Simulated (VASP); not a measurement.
Crystal: MgO.

```
Mg O
1.0
     0.00000    2.07962    2.07962
     2.07962    0.00000    2.07962
     2.07962    2.07962    0.00000
Mg O
1 1
Direct
  0.00000 0.00000 0.00000
  0.50000 0.50000 0.50000
```

Base run:

```yaml
Program: VASP 6.6.1
Functional: LDA
Potentials_or_basis: VASP PAW LDA potentials, release 64 (Mg, O)
Cutoff: 520 eV
k_mesh: 10 × 10 × 10
Occupations: fermi-dirac, width 0.02 eV
Spin: no spin polarisation
```

Its results: band gap on the k mesh 5.03 eV, direct; pressure -1.7 GPa.

**Question.** The run is repeated on the same cell with these changes: potentials or basis from VASP PAW LDA potentials, release 64 (Mg, O) to VASP PAW LDA potentials, release 64 (Mg_sv, O); cutoff from 520 eV to 600 eV; further incar settings from ALGO = Normal; EDIFF = 1e-06; NBANDS = 11 to ALGO = Normal; EDIFF = 1e-06; NBANDS = 15; valence electrons from 8 to 16. What comes out?

**Answer.** Band gap on the k mesh 5.06 eV, direct; pressure 0.4 GPa.

Caveats: the cutoff is under 1.25 times the usual one of these potentials, so pressure, stress and relaxed cells hold a basis-set (Pulay) error (some runs).


A second look at the settings:

A setting needs another look in one of the VASP runs behind these results (MgO, LDA, 10×10×10 mesh, Mg_sv). ENCUT = 600 eV leaves little margin over the default cutoff (ENMAX) of the Mg_sv potential. An incomplete basis shows most in the stress, where it acts as a false pressure (Pulay stress), and so also in a relaxed cell. The usual choice for stresses is about 1.3 times the largest ENMAX.

The run was repeated with this line in the INCAR, all else as before:

```
ENCUT = 650
```

|  | first run | second run |
| --- | --- | --- |
| pressure (GPa) | 0.38 | 0.00 |
| gap on the k mesh (eV) | 5.06 | 5.06 |

With the change the pressure falls by 0.38 GPa. As far as this setting goes, the second run's values are the better ones. The other settings and the input cell are as before, and weren't tested.

Both runs used VASP 6.6.1, the later one in a build with local bug fixes that don't change this comparison. The second took 6 s on one core of an Intel Xeon 6975P-C, on a shared host.

The runs were launched with `mpirun -np 1 vasp_std > vasp.out`.
